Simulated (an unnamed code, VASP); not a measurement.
## Cross-check of WO2 between VASP and the unnamed code

Aim: how closely do two programs agree when they are given the same cell, functional and k mesh? The cell is taken from a series of runs on this material, whose earlier steps may have relaxed, scaled, displaced or heated it; both programs get it as it stands.

Calculated with the unnamed code; plane waves, with VASP 6.6.1 beside it; LDA.

## Step 1: Starting point

The cell holds 3 atoms: 1 W and 2 O. Cell: a = 2.769 Å, b = 2.833 Å, c = 28.308 Å, α = 90.0°, β = 90.0°, γ = 119.3°. Vacuum lies along c.

## Step 2: unnamed code: zone-centre phonons, LDA

The unnamed code runs on its PAW soft_1 files.

Second derivatives magnify differences that forces hide, and they need a tight electronic threshold.

input.yaml reads:

```yaml
crystal:
  lattice:
    - [2.7689206997, 0.0, 0.0]
    - [-1.3844603499, 2.4721192442, 0.0]
    - [0.0, 0.0, 28.308]
  atoms:
    - { symbol: W, position: [0.0, 0.0, 0.3532570298] }
    - { symbol: O, position: [0.3251933096, 0.6503866192, 0.3959157897] }
    - { symbol: O, position: [0.6748066904, 0.3496133808, 0.3105982699] }
  periodic: [true, true, false]
kpoints:
  mp_grid: { grid: [18, 18, 1] }
hamiltonian:
  xc: lda
  pseudopotentials: { kind: paw, paw: { folder: soft_1 }, xc_functional: pbe }
scf:
  occupations: { method: methfessel_paxton, width: 0.2 }
output:
  eigenvalues: true
phonons:
  method: dfpt
```

Launch:

```console
dft run input.yaml --threads 4 --pin off --max-ram 16384MiB --backend cpu --events-out ev --progress --plain --runs-dir out
```

Numbers of over 12 decimals in the logs are rounded to 6 here.

The program printed:

```text
Warning: crystal.symmetry: narrowed to the stabiliser of the run's FFT grids — unitary ops 4 → 2. A phonons.method: dfpt run fills in the rows of the dynamical matrix that it does not solve by its symmetry operations, which is exact only for operations that map its FFT grids onto themselves: filled in by any other, the frequencies could depend on the order in which like atoms are typed, or, by more than the grids' own error, on where the crystal sits among the grids' points. Excluded: 2 operations. The run can therefore solve more perturbations, solve them on more k-points, or both, and cost more. [rest of the remark cut]
Engine: dft, x86_64-unknown-linux-gnu
Pseudopotentials: kind: paw
Pseudopotential: W, paw, valence charge 14, recommended cutoff 420 eV (normal), soft_1/W.paw
Pseudopotential: O, paw, valence charge 6, recommended cutoff 420 eV (normal), soft_1/O.paw
Functional definition: SPW92
  exchange = slater_x
  correlation = pw_c
Crystal: 3 atoms, lattice volume = 193.771 Å³
Basis set: ecut = 420 eV, 3803 PW (Γ), exchange–correlation on 40×40×384 points (8 copies of the dense FFT grid, shifted against one another)
Bands: 17, of which v1, the nominal top of the filled ones, is band 13 counted from 1 (12 counted from 0)
Symmetry: 4 space group operations
k-points: 91 of 324 (irreducible under 2 space group operations, time reversal used)
Non-local potential: W, projectors of the file, l = 0: 3, l = 1: 2, l = 2: 2, l = 3: 1
Non-local potential: O, projectors of the file, l = 0: 2, l = 1: 2, l = 2: 1
PAW form: soft (Blöchl's): semilocal exchange-correlation on the pseudo side does not see the compensation charge
PAW frozen core: W, regenerated for the run's functional, and the local potential with it (the file was generated under x = pbe(κ = 0.804, μ = 0.219515), c = pbe(β = 0.066725))
PAW frozen core: O, regenerated for the run's functional, and the local potential with it (the file was generated under x = pbe(κ = 0.804, μ = 0.219515), c = pbe(β = 0.066725))
PAW one-centre angular grid: W, 590 points (default); XC on 64 Gauss nodes
PAW one-centre angular grid: O, 110 points (default); XC on 64 Gauss nodes
Initial density: superposition of atomic densities (neutral atoms: chi_scale 0, normalization atom)
Initial wavefunctions: pseudopotential atomic-orbital guess
Functional: x = slater, c = lda
SCF iter   1: F=—  HF=-11243.255904 eV  |F-HF|=—  |Δ(HF+E_count)|=         —  Δρ=6.83e-2  dr2=9.79e0  ethr=3.10e-3  ⟨swp⟩=11.9  Hψ=13528  notcnv=0
preconditioner: auto → LDOS  [metal: Δε(μ)=0.037 eV  Ē_g=13.456 eV  σ=0.200 eV  W_gap=0.15  n_scr=16 (ndim 8)  ℏωp=11.3 eV  f_vac=0.798  D(μ)=1.30/eV (n_scr^D=8)  β→1.0]
SCF iter   2: F=—  HF=-11241.222565 eV  |F-HF|=—  |Δ(HF+E_count)|=    2.03e0  S|Δr|=    0.00e0  Δρ=3.45e-2  dr2=1.05e0  ethr=3.10e-3  ⟨swp⟩=4.8  Hψ=5984  notcnv=0
SCF iter   3: F=—  HF=-11240.975838 eV  |F-HF|=—  |Δ(HF+E_count)|=   2.47e-1  S|Δr|=    0.00e0  Δρ=8.76e-3  dr2=1.34e-1  ethr=3.10e-3  ⟨swp⟩=4.1  Hψ=4658  notcnv=0
SCF iter   4: F=—  HF=-11240.950848 eV  |F-HF|=—  |Δ(HF+E_count)|=   2.50e-2  S|Δr|=    0.00e0  Δρ=1.61e-3  dr2=4.74e-3  ethr=5.16e-4  ⟨swp⟩=3.4  Hψ=3251  notcnv=0
SCF iter   5: F=—  HF=-11240.950804 eV  |F-HF|=—  |Δ(HF+E_count)|=   4.35e-5  S|Δr|=    0.00e0  Δρ=1.83e-4  dr2=8.22e-5  ethr=1.82e-5  ⟨swp⟩=3.3  Hψ=3570  notcnv=0
SCF iter   6: F=—  HF=-11240.950846 eV  |F-HF|=—  |Δ(HF+E_count)|=   4.14e-5  S|Δr|=    0.00e0  Δρ=3.76e-5  dr2=1.09e-6  ethr=3.16e-7  ⟨swp⟩=4.1  Hψ=3887  notcnv=0
SCF iter   7: F=—  HF=-11240.950952 eV  |F-HF|=—  |Δ(HF+E_count)|=   1.06e-4  S|Δr|=    0.00e0  Δρ=5.30e-6  dr2=3.19e-8  ethr=4.19e-9  ⟨swp⟩=3.9  Hψ=3830  notcnv=0
SCF iter   8: F=—  HF=-11240.950952 eV  |F-HF|=—  |Δ(HF+E_count)|=   4.36e-7  S|Δr|=    0.00e0  Δρ=1.14e-6  dr2=1.45e-9  ethr=1.23e-10  ⟨swp⟩=3.8  Hψ=3886  notcnv=0
SCF iter   9: F=-11240.950952 eV  HF=-11240.950952 eV  |F-HF|=2.77e-9  |Δ(HF+E_count)|=   2.18e-8  S|Δr|=    0.00e0  Δρ=1.20e-7  dr2=9.13e-12  ethr=1.00e-12  ⟨swp⟩=16.9  Hψ=18442  notcnv=0
SCF 1 converged in 9 iterations: F = -11240.950952 eV  dr2 = 9.13e-12
  greatest PAW one-centre occupation: 0.999 electrons in one spin orbital (limit 2), on the W atom at site 0 (counted from 0), in its partial waves of l = 0
DFPT response loops at Γ: preconditioner auto → none (partly filled bands, converged f_vac=0.810); β = 0.50; Broyden in place of MSR1
SCF converged after 9 iterations
Stability not checked: this state was not tested for a lower state beside it, because cold or Methfessel-Paxton smearing, or corrected tetrahedra, fill the levels in a way that the test cannot read (fill_not_monotonic; see scf.lower_state_search)
Free energy (F): -11240.950952 eV
Harris-Foulkes:  -11240.950952 eV  (|F-HF|=2.77e-9)
Internal energy: -11240.948886 eV  (E = F + TS)
E sigma→0 (E₀):  -11240.950436 eV
Entropy (-TS):   -0.002066 eV (-0.689 meV/atom)
Fermi energy:    -6.399272 eV
--- Per-component energies (eV) ---
  E_band       = -707.370209
  E_kinetic    = 759.255837
  E_local      = -54802.268672  (includes V_loc(G=0)·N_el)
  E_nonlocal   = 89.270816
  E_hartree    = 26956.766614
  E_xc         = -406.281105
  E_vxc        = -411.984477  (∫ρ·V_xc dr)
  E_paw        = -8627.373898  (= ΣΔE_a)
  E_vpaw       = -255.178666  (= ΣTr[D̂ρ^β])
  E_aug_tail   = 0.001756  (compensation charges beyond the density's cutoff)
  E_ewald      = 24789.202674
  E_core_change = 0.477092  (= ΣΔE_core)
  E_smearing   = -0.002066  (= −TS)
  E_closure    = -0.000000  (closes the sum)
  Σ components = -11240.950952   (vs F -11240.950952, Δ=0.00e0)
--- Band table (eV; the first three rows and the last of 91) ---
  k-point 0: bands = [... 9 lower, -10.8029, -9.8147, -9.6505, -7.1939, -6.4425, -5.9022, -2.3777, -1.8656]
  k-point 1: bands = [... 9 lower, -10.6941, -10.0826, -9.7452, -7.1862, -6.3283, -5.8705, -2.2470, -1.8392]
  k-point 2: bands = [... 9 lower, -10.7658, -10.4251, -9.9766, -7.2438, -6.0324, -5.7594, -2.1945, -1.7583]
  k-point 90: bands = [... 9 lower, -12.3469, -11.6356, -10.6133, -6.5285, -5.8922, -2.8716, -1.0207, -0.4385]
--- Phonons (Γ-DFPT): 9 representative perturbations + reference, on 91 of 324 k-points (Σ response iterations 47) ---
  ASR residual: 4.433e-5 → 0.000e0 eV/Å²; symmetrization residual: 5.058e-6 eV/Å²
  The last average, over the group as it would stand without the narrowing to the FFT grids, took up to 2.058e-6 eV/Å² of the zone centre's force constants
  ASR residual per site (eV/Å²): 2.11e-5 4.43e-5 4.02e-5
  Γ frequencies (cm⁻¹): 0.00 0.00 0.00 353.61 377.75 412.84 434.82 615.86 633.84
  non-analytic LO–TO correction: not included (Born effective charges unavailable; polar crystals: no LO–TO splitting at Γ)
```

It took 25 s on 4 threads of AMD EPYC 9R45 (Zen 5), shared host; peak memory 1.1 GiB.

(Continued in part 2 of 3.)

[Lines on the potential files, build, host, timing and source positions are cut from VASP's logs without a mark.]

[Logs are printed without paths, hosts, clocks, repeated set-up lines and the standing remarks that a program may print on its own settings, such as how far it seeks lower states.]

[Hosts, paths, dates, database ids (printed as entryN), source tags and the programs' standing remarks are cut or masked in the printed files.]

[VASP runs that did not converge can be left out without a line of their own.]
